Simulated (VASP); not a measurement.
# Vibrations of ZrS2 at several levels of theory, part 2 of 3

How much do the zone-centre frequencies of ZrS2 depend on the functional? The starting structure is a computed structure from the Materials Project.

VASP 6.6.1.

### Step 2. Modes with LDA (continued)

Level of this step: LDA; plane waves and PAW (Zr_sv, S) (VASP).

From OUTCAR (step 2):

```text
ion  position               nearest neighbor table
   1  0.000  0.000  0.000-   2 2.53   3 2.53   2 2.53   3 2.53   3 2.53   2 2.53
   2  0.333  0.667  0.257-   1 2.53   1 2.53   1 2.53
   3  0.667  0.333  0.743-   1 2.53   1 2.53   1 2.53

  LATTYP: Found a hexagonal cell.
 ALAT       =     3.5954420484
 C/A-ratio  =     1.5708503397

 Subroutine GETGRP returns: Found 12 space group operations
 (whereof 12 operations were pure point group operations)

The static configuration has the point symmetry D_3d.

 Found     72 irreducible k-points:

   k-points           NKPTS =     72   k-points in BZ     NKDIM =     72   number of bands    NBANDS=     18

   dimension x,y,z NGX =    28 NGY =   28 NGZ =   40
   dimension x,y,z NGXF=    56 NGYF=   56 NGZF=   80

   ENCUT  =  450.0 eV  33.07 Ry    5.75 a.u.   6.22  6.22  9.77*2*pi/ulx,y,z

   NELECT =      24.0000    total number of electrons

 k-points in reciprocal lattice and weights: Automatic mesh
   0.00000000  0.00000000  0.00000000       0.002
   0.10000000 -0.00000000  0.00000000       0.010
   0.20000000 -0.00000000  0.00000000       0.010
   0.30000000  0.00000000  0.00000000       0.010
   0.40000000  0.00000000  0.00000000       0.010
   0.50000000  0.00000000  0.00000000       0.005
   0.10000000  0.10000000  0.00000000       0.010
   0.20000000  0.10000000  0.00000000       0.020
   0.30000000  0.10000000  0.00000000       0.020
[...]
0.40000000  0.20000000  0.50000000       0.010
   0.30000000  0.30000000  0.50000000       0.010

 average (electrostatic) potential at core
       1 -78.0794       2 -85.6823       3 -85.6823

  Total       -0.0004263     -0.0004263      0.0021470     -0.0000000      0.0000000      0.0000000
  in kB       -0.0108027     -0.0108027      0.0544038     -0.0000000      0.0000000      0.0000000
  external PRESSURE =       0.0109328 kB  Pullay stress =       0.0000000 kB

  energy-cutoff  :      450.00
  volume of cell :       63.23
      direct lattice vectors                 reciprocal lattice vectors
     3.595442048  0.000000000  0.000000000     0.278129917  0.160578383  0.000000000
    -1.797721024  3.113744152  0.000000000     0.000000000  0.321156765  0.000000000
     0.000000000  0.000000000  5.647901363     0.000000000  0.000000000  0.177056916

 POSITION                                       TOTAL-FORCE (eV/Angst)
 -----------------------------------------------------------------------------------
      0.00000      0.00000      0.00000         0.000000      0.000000      0.000000
     -0.00000      2.07583      1.45304         0.000000     -0.000000      0.000416
      1.79772      1.03791      4.19486        -0.000000      0.000000     -0.000416
 -----------------------------------------------------------------------------------
    total drift:                               -0.000000      0.000000      0.000000

 MACROSCOPIC STATIC DIELECTRIC TENSOR (including local field effects in DFT)
 ------------------------------------------------------
          13.749021     0.000000     0.000000
          -0.000000    13.749021     0.000000
           0.000000     0.000000     7.563300
 ------------------------------------------------------

 PIEZOELECTRIC TENSOR (including local field effects)  for field in x, y, z        (C/m^2)
          XX          YY          ZZ          XY          YZ          ZX
  --------------------------------------------------------------------------------
  x     0.00000     0.00000     0.00000     0.00000     0.00000     0.00000
  y     0.00000     0.00000     0.00000     0.00000     0.00000     0.00000
  z     0.00000     0.00000     0.00000     0.00000     0.00000     0.00000

 BORN EFFECTIVE CHARGES (including local field effects) (in |e|, cummulative output)
 ---------------------------------------------------------------------------------
 ion    1
    1     7.17785     0.00000     0.00000
    2     0.00000     7.17785     0.00000
    3     0.00000     0.00000     2.24450
 ion    2
[... 4 lines left out ...]
    1    -3.58893     0.00000     0.00000
    2     0.00000    -3.58893    -0.00000
    3     0.00000    -0.00000    -1.12225

 Eigenvectors and eigenvalues of the dynamical matrix
 ----------------------------------------------------

   1 f  =    9.794778 THz    61.542403 2PiTHz  326.718615 cm-1    40.507927 meV
             X         Y         Z           dx          dy          dz
      0.000000  0.000000  0.000000    -0.000000    0.000000   -0.642668
     -0.000000  2.075829  1.453042    -0.000000    0.000000    0.541746
      1.797721  1.037915  4.194860     0.000000   -0.000000    0.541746

   2 f  =    9.623296 THz    60.464953 2PiTHz  320.998606 cm-1    39.798737 meV
             X         Y         Z           dx          dy          dz
      0.000000  0.000000  0.000000    -0.000000    0.000000    0.000000
     -0.000000  2.075829  1.453042    -0.000000    0.000000    0.707107
      1.797721  1.037915  4.194860     0.000000   -0.000000   -0.707107

   3 f  =    7.646057 THz    48.041592 2PiTHz  255.045003 cm-1    31.621536 meV
             X         Y         Z           dx          dy          dz
      0.000000  0.000000  0.000000     0.000000    0.000000   -0.000000
     -0.000000  2.075829  1.453042     0.707107    0.000008    0.000000
      1.797721  1.037915  4.194860    -0.707107   -0.000008   -0.000000

   4 f  =    7.646057 THz    48.041592 2PiTHz  255.045003 cm-1    31.621536 meV
             X         Y         Z           dx          dy          dz
      0.000000  0.000000  0.000000     0.000000   -0.000000   -0.000000
     -0.000000  2.075829  1.453042     0.000008   -0.707107    0.000000
      1.797721  1.037915  4.194860    -0.000008    0.707107    0.000000

   5 f  =    4.970545 THz    31.230853 2PiTHz  165.799524 cm-1    20.556512 meV
             X         Y         Z           dx          dy          dz
      0.000000  0.000000  0.000000    -0.650747    0.000002    0.000000
     -0.000000  2.075829  1.453042     0.536902   -0.000002   -0.000000
      1.797721  1.037915  4.194860     0.536902   -0.000002    0.000000

   6 f  =    4.970545 THz    31.230853 2PiTHz  165.799524 cm-1    20.556512 meV
             X         Y         Z           dx          dy          dz
      0.000000  0.000000  0.000000     0.000002    0.650747   -0.000000
     -0.000000  2.075829  1.453042    -0.000002   -0.536902   -0.000000
      1.797721  1.037915  4.194860    -0.000002   -0.536902   -0.000000

   7 f/i=    0.002146 THz     0.013484 2PiTHz    0.071586 cm-1     0.008876 meV
             X         Y         Z           dx          dy          dz
      0.000000  0.000000  0.000000     0.000000    0.000000    0.766145
     -0.000000  2.075829  1.453042     0.000000    0.000000    0.454435
      1.797721  1.037915  4.194860     0.000000    0.000000    0.454435

   8 f/i=    0.053738 THz     0.337644 2PiTHz    1.792497 cm-1     0.222241 meV
             X         Y         Z           dx          dy          dz
      0.000000  0.000000  0.000000    -0.026319   -0.758839    0.000000
     -0.000000  2.075829  1.453042    -0.015950   -0.459871    0.000000
      1.797721  1.037915  4.194860    -0.015950   -0.459871    0.000000

   9 f/i=    0.053738 THz     0.337644 2PiTHz    1.792497 cm-1     0.222241 meV
             X         Y         Z           dx          dy          dz
      0.000000  0.000000  0.000000    -0.758839    0.026319    0.000000
     -0.000000  2.075829  1.453042    -0.459871    0.015950    0.000000
      1.797721  1.037915  4.194860    -0.459871    0.015950    0.000000

 MACROSCOPIC STATIC DIELECTRIC TENSOR IONIC CONTRIBUTION
 ------------------------------------------------------
          38.301349     0.000000    -0.000000
           0.000000    38.301349    -0.000000
          -0.000000    -0.000000     0.975083
 ------------------------------------------------------

 ELASTIC MODULI CONTR FROM IONIC RELAXATION (kBar)
 Direction    XX          YY          ZZ          XY          YZ          ZX
 --------------------------------------------------------------------------------
 XX        -547.4602   -334.3773   -665.9889      0.0000    296.5212     -0.0000
 YY        -334.3773   -547.4602   -665.9889      0.0000   -296.5212     -0.0000
 ZZ        -665.9889   -665.9889  -1005.9478      0.0000     -0.0000     -0.0000
 XY           0.0000      0.0000      0.0000   -106.5415      0.0000    265.1542
 YZ         296.5212   -296.5212     -0.0000      0.0000   -825.2640     -0.0000
 ZX          -0.0000     -0.0000     -0.0000    265.1542     -0.0000   -659.9004
 --------------------------------------------------------------------------------

 PIEZOELECTRIC TENSOR IONIC CONTR  for field in x, y, z        (C/m^2)
          XX          YY          ZZ          XY          YZ          ZX
  --------------------------------------------------------------------------------
  x    -0.00000    -0.00000    -0.00000     0.00000     0.00000    -0.00000
  y    -0.00000     0.00000    -0.00000    -0.00000     0.00000     0.00000
  z    -0.00000    -0.00000    -0.00000    -0.00000     0.00000     0.00000
```

Energies printed during the response cycles are not total energies of the cell.

LDA: the zone-centre modes are A2u 326.7, A1g 321.0, Eg 255.0, Eu 165.8 cm⁻¹.

### Step 3. Modes with LDA at the given cell

The atoms were first relaxed in the fixed cell, in a run that isn't shown.

Contents of INCAR:

```
SYSTEM = ZrS2
PREC = Accurate
ENCUT = 450
EDIFF = 1E-08
NELM = 100
ISMEAR = 0
SIGMA = 0.03
LREAL = .FALSE.
ALGO = Normal
GGA = CA
NBANDS = 18
LORBIT = 11
LWAVE = .FALSE.
LCHARG = .FALSE.
KPAR = 2
IBRION = 8
LEPSILON = .TRUE.
ISIF = 2
```

Contents of POSCAR:

```
ZrS2
1.0
    3.6913825498      0.0000000000      0.0000000000
   -1.8456912749      3.1968310632      0.0000000000
    0.0000000000      0.0000000000      6.0410770100
Zr S
1 2
Direct
    0.0000000000      0.0000000000      0.0000000000
    0.3333333333      0.6666666667      0.2335125302
    0.6666666667      0.3333333333      0.7664874698
```

Contents of KPOINTS:

```
Automatic mesh
0
Gamma
10 10 6
0 0 0
```

Potentials, in the order of the species: Zr_sv and S (LDA family, release 64).

Launch:

```sh
> mpirun -np 2 vasp_std
```

The program printed:

```text
[... set-up lines as in an earlier step ...]
 entering main loop
       N       E                     dE             d eps       ncg     rms          rms(c)
DAV:   1     0.154670581379E+03    0.15467E+03   -0.11072E+04  2592   0.110E+03
DAV:   2    -0.162378291664E+02   -0.17091E+03   -0.16781E+03  3364   0.271E+02
DAV:   3    -0.252724195054E+02   -0.90346E+01   -0.89961E+01  4278   0.584E+01
DAV:   4    -0.254596140305E+02   -0.18719E+00   -0.18705E+00  3736   0.765E+00
[...]
DAV:  13    -0.233222389627E+02    0.12166E-05   -0.30635E-06  3072   0.941E-03    0.130E-02
DAV:  14    -0.233222389340E+02    0.28757E-07   -0.26844E-07  3588   0.274E-03    0.362E-03
DAV:  15    -0.233222389409E+02   -0.69424E-08   -0.65126E-08  3438   0.149E-03
   1 F= -.23322239E+02 E0= -.23322239E+02  d E =-.168567E-46
 Linear response reoptimize wavefunctions to high precision
DAV:   1    -0.233222389424E+02   -0.14900E-08   -0.73538E-09  3138   0.553E-04
DAV:   2    -0.233222389424E+02    0.72760E-11   -0.87903E-11  1716   0.691E-05
 Linear response G [H, r] |phi>, progress :
  Direction:   1
[...]
RMM:  19    -0.104718781381E+00    0.69278E-08   -0.95878E-09 24525   0.385E-05    0.405E-07
 first order change of Fermi-energy   0.21504E+00
 force on displaced ion       2 direction 1 :  -4.533   0.001   0.001
 Born effective charge ion    2 direction 1 :  -3.586   0.000  -0.000
 Linear response progress:
  Degree of freedom:   4/  4
       N       E                     dE             d eps       ncg     rms          rms(c)
RMM:   1    -0.135869105518E+00   -0.13587E+00   -0.11417E-01  6555   0.173E+00
RMM:   2    -0.122554253059E+00    0.13315E-01   -0.11054E-02  5011   0.509E-01    0.219E-01
RMM:   3    -0.122813384611E+00   -0.25913E-03   -0.10564E-03  4978   0.167E-01    0.128E-01
RMM:   4    -0.123043355033E+00   -0.22997E-03   -0.24523E-04  5510   0.670E-02    0.569E-02
[...]
RMM:  15    -0.123142077735E+00   -0.28306E-07   -0.86348E-08  6585   0.695E-05    0.273E-06
RMM:  16    -0.123142079782E+00   -0.20466E-08   -0.12100E-07  6397   0.581E-05    0.177E-06
RMM:  17    -0.123142079872E+00   -0.90842E-10   -0.66307E-08  6045   0.536E-05    0.615E-07
 first order change of Fermi-energy   0.15923E+02
 force on displaced ion       2 direction 3 :   0.000   0.000  -8.619
 Born effective charge ion    2 direction 3 :   0.000  -0.000  -0.874
 Born effective charges drift removed
 Linear response finished
```

Elapsed: 18 min, on 2 MPI ranks of AMD EPYC 9R45, shared host; peak memory 1.5 GiB; 35 min of CPU time.

OUTCAR, selected parts (step 3):

```text
  Total       -1.7583603     -1.7583603     -0.6653043      0.0000000      0.0000000      0.0000000
  in kB      -39.5180340    -39.5180340    -14.9522936      0.0000000      0.0000000      0.0000000
  external PRESSURE =     -31.3294539 kB  Pullay stress =       0.0000000 kB

 POSITION                                       TOTAL-FORCE (eV/Angst)
 -----------------------------------------------------------------------------------
      0.00000      0.00000      0.00000        -0.000000      0.000000      0.000000
     -0.00000      2.13122      1.41067        -0.000000     -0.000000     -0.000019
      1.84569      1.06561      4.63041         0.000000      0.000000      0.000019
 -----------------------------------------------------------------------------------
    total drift:                                0.000000      0.000000     -0.000000

 MACROSCOPIC STATIC DIELECTRIC TENSOR (including local field effects in DFT)
 ------------------------------------------------------
          11.466759    -0.000000     0.000000
          -0.000000    11.466759    -0.000000
           0.000000    -0.000000     4.908467
 ------------------------------------------------------

 MACROSCOPIC STATIC DIELECTRIC TENSOR IONIC CONTRIBUTION
 ------------------------------------------------------
          38.509396    -0.000000    -0.000000
          -0.000000    38.509396    -0.000000
          -0.000000    -0.000000     0.584624
 ------------------------------------------------------

[... 1 part as in an earlier step ...]

[... 1 further part left out ...]
```

With LDA at the given cell the modes are A2u 308.8, A1g 300.3, Eg 251.0, Eu 155.1 cm⁻¹; the largest shift is -20.7 cm⁻¹, in A1g, from LDA.

### Step 4. Modes with PBEsol

PBEsol restores the gradient expansion of exchange and is tuned for the cells of solids. The cell comes from a relaxation at this level, not shown (67.01 Å³).

INCAR: that of step 3 with these lines changed.

```diff
@@ -9,3 +9,3 @@
 ALGO = Normal
-GGA = CA
+GGA = PS
 NBANDS = 18
```

Contents of POSCAR:

```
ZrS2
1.0
    3.6272803192      0.0000000000      0.0000000000
   -1.8136401596      3.1413169030      0.0000000000
    0.0000000000      0.0000000000      5.8810076277
Zr S
1 2
Direct
    0.0000000000      0.0000000000      0.0000000000
    0.3333333333      0.6666666667      0.2473081077
    0.6666666667      0.3333333333      0.7526918923
```

KPOINTS is that of step 3.

The projector-augmented-wave data sets are Zr_sv and S (PBE family, release 64).

Launch:

```sh
> mpirun -np 2 vasp_std
```

The program printed:

```text
[banner, memory and clock lines left out]
running    2 mpi-ranks, on    1 nodes
[...]
|                                                                             |
|               ----> ADVICE to this user running VASP <----                  |
|                                                                             |
|     You enforced a specific xc type in the INCAR file but a different       |
|     [... a line on the potential file left out ...]
|     I HOPE YOU KNOW WHAT YOU ARE DOING!                                     |
|                                                                             |

 LDA part: xc-table for (Slater+PW92), standard interpolation
 POSCAR, INCAR and KPOINTS ok, starting setup
[...]
entering main loop
       N       E                     dE             d eps       ncg     rms          rms(c)
DAV:   1     0.153968332161E+03    0.15397E+03   -0.11104E+04  2592   0.110E+03
DAV:   2    -0.154991328255E+02   -0.16947E+03   -0.16617E+03  3340   0.274E+02
[...]
RMM:  17    -0.104702539807E+00   -0.49495E-08   -0.55048E-08 27977   0.461E-05    0.799E-07
 first order change of Fermi-energy  -0.13097E-06
 force on displaced ion       2 direction 1 :  -4.563   0.001   0.001
 Born effective charge ion    2 direction 1 :  -3.571   0.000  -0.000
 Linear response progress:
  Degree of freedom:   4/  4
       N       E                     dE             d eps       ncg     rms          rms(c)
RMM:   1    -0.137414804377E+00   -0.13741E+00   -0.11716E-01  6561   0.174E+00
RMM:   2    -0.123641709366E+00    0.13773E-01   -0.10575E-02  4983   0.512E-01    0.233E-01
RMM:   3    -0.123914051138E+00   -0.27234E-03   -0.11252E-03  5105   0.173E-01    0.137E-01
RMM:   4    -0.124154268848E+00   -0.24022E-03   -0.26845E-04  5532   0.676E-02    0.606E-02
[...]
RMM:  14    -0.124270267858E+00   -0.20300E-07   -0.51236E-07  6286   0.916E-05    0.715E-06
RMM:  15    -0.124270283849E+00   -0.15991E-07   -0.11184E-07  6602   0.682E-05    0.429E-06
RMM:  16    -0.124270288954E+00   -0.51055E-08   -0.96828E-08  6345   0.548E-05    0.135E-06
 first order change of Fermi-energy  -0.40222E+00
 force on displaced ion       2 direction 3 :  -0.000  -0.000  -9.406
 Born effective charge ion    2 direction 3 :   0.000   0.000  -0.980
 Born effective charges drift removed
 Linear response finished
```

Run time: 17 min. Hardware: 2 MPI ranks; peak memory 1.4 GiB; 35 min of CPU time.

OUTCAR, selected parts (step 4):

```text
  Total        0.0004168      0.0004168     -0.0042365      0.0000000      0.0000000      0.0000000
  in kB        0.0099661      0.0099661     -0.1012910      0.0000000      0.0000000      0.0000000
  external PRESSURE =      -0.0271196 kB  Pullay stress =       0.0000000 kB

 POSITION                                       TOTAL-FORCE (eV/Angst)
 -----------------------------------------------------------------------------------
      0.00000      0.00000      0.00000        -0.000000      0.000000      0.000000
     -0.00000      2.09421      1.45442         0.000000      0.000000     -0.000123
      1.81364      1.04711      4.42659        -0.000000     -0.000000      0.000123
 -----------------------------------------------------------------------------------
    total drift:                                0.000000     -0.000000     -0.000000

 MACROSCOPIC STATIC DIELECTRIC TENSOR (including local field effects in DFT)
 ------------------------------------------------------
          12.384012    -0.000000     0.000000
           0.000000    12.384012    -0.000000
           0.000000     0.000000     5.960929
 ------------------------------------------------------

 MACROSCOPIC STATIC DIELECTRIC TENSOR IONIC CONTRIBUTION
 ------------------------------------------------------
          37.905159     0.000000     0.000000
           0.000000    37.905159     0.000000
           0.000000     0.000000     0.711158
 ------------------------------------------------------

[... 1 part as in an earlier step ...]

[... 1 further part left out ...]
```

With PBEsol the modes are A2u 324.0, A1g 312.9, Eg 250.3, Eu 160.3 cm⁻¹; the largest shift is -8.1 cm⁻¹, in A1g, from LDA.

### A fault in the set-up: too coarse a k mesh for the dielectric tensor

The dielectric tensor of the phonon run in step 3 comes from a 10×10×6 mesh. It converges far more slowly with the k mesh than the energy does, because the transitions with the least energy weigh most and often lie in a small part of the zone. VASP doesn't warn of that, so only denser meshes can show it.

The rerun has a denser mesh (without the modes, to save time). It turns LASPH on too, which matters little in the LDA. Changes to INCAR:

```diff
-KPAR = 2
+KPAR = 16
-IBRION = 8
+LASPH = .TRUE.
```

KPOINTS:

```
Automatic mesh
0
Gamma
20 20 12
0 0 0
```

KPAR shares the k points among the ranks. Before and after:

| run | k mesh | ε∞ xx | ε∞ zz | wall time |
| --- | --- | --- | --- | --- |
| first run | 10×10×6 | 11.467 | 4.908 | 18 min |
| the same again | 10×10×6 | 11.467 | 4.908 | 4.3 min |
| test | 15×15×9 | 11.212 | 4.906 | 6.8 min |
| rerun | 20×20×12 | 11.193 | 4.906 | 15 min |

The last two rows agree within 0.019 in ε∞, so these results are converged in this setting to about that. The first run was on 2 MPI ranks of AMD EPYC 9R45 (Zen 5), shared host. The new runs used another build of VASP 6.6.1, on 16 MPI ranks of AMD EPYC (Zen 3) in a virtual machine, shared host.

The same test was made on these other runs of the study:

| run | quantity | first | rerun | wall time, on various hosts |
| --- | --- | --- | --- | --- |
| LDA phonon run, first cell vector 3.595 Å, rerun on 20×20×12, with LASPH turned on too | ε∞ xx | 13.749 | 13.222 | 15 min (2 ranks) → 6.3 min (16 ranks) |
|  | Born charge xx of the first Zr (e) | 7.178 | 7.062 |  |

ε∞ xx goes from 11.467 to 11.193 (-2.4 %). The new values replace the first ones. Whatever else rests on the first run is still printed as it gave it, and may be off too.

### Rerun: LASPH was left off and too coarse a k mesh for the dielectric tensor

The input of the phonon run in step 4 doesn't set LASPH, which is off by default. Inside the PAW spheres, exchange and correlation then miss part of what the density's non-spherical shape contributes. That usually matters most for d and f shells, such as those of Zr, and VASP doesn't warn of it.

The dielectric tensor of the same run comes from a 10×10×6 mesh. It converges far more slowly with the k mesh than the energy does, because the transitions with the least energy weigh most and often lie in a small part of the zone. VASP doesn't warn of that, so only denser meshes can show it.

The rerun turns LASPH on and has a denser mesh (without the modes, to save time). Changes to INCAR:

```diff
-KPAR = 2
+KPAR = 16
-IBRION = 8
+LASPH = .TRUE.
```

KPOINTS:

```
Automatic mesh
0
Gamma
20 20 12
0 0 0
```

KPAR shares the k points among the ranks. The runs side by side:

| run | LASPH | k mesh | ε∞ xx | ε∞ zz | wall time |
| --- | --- | --- | --- | --- | --- |
| first run | off | 10×10×6 | 12.384 | 5.961 | 17 min |
| the same again | off | 10×10×6 | 12.384 | 5.961 | 5.3 min |
| test | on | 15×15×9 | 12.018 | 5.946 | 7 min |
| rerun | on | 20×20×12 | 11.988 | 5.945 | 15 min |

The last step of the series changes these results by at most 0.030 in ε∞, which is about how well the rerun is converged in these settings. The first run was on 2 MPI ranks of AMD EPYC 9R45 (Zen 5), shared host. The new runs used another build of VASP 6.6.1, on 16 MPI ranks of AMD EPYC (Zen 4) in a virtual machine, shared host.

ε∞ xx goes from 12.384 to 11.988 (-3.2 %). These values supersede the first ones. Other numbers and conclusions that rest on the first run may be off too.

[end of part 2 of 3]

[Lines on the potential files, build, host, timing and source positions are cut from VASP's logs without a mark.]

[Logs are printed without paths, hosts, clocks, repeated set-up lines and the standing remarks that a program may print on its own settings, such as how far it seeks lower states.]

[Hosts, paths, dates, database ids (printed as entryN), source tags and the programs' standing remarks are cut or masked in the printed files.]
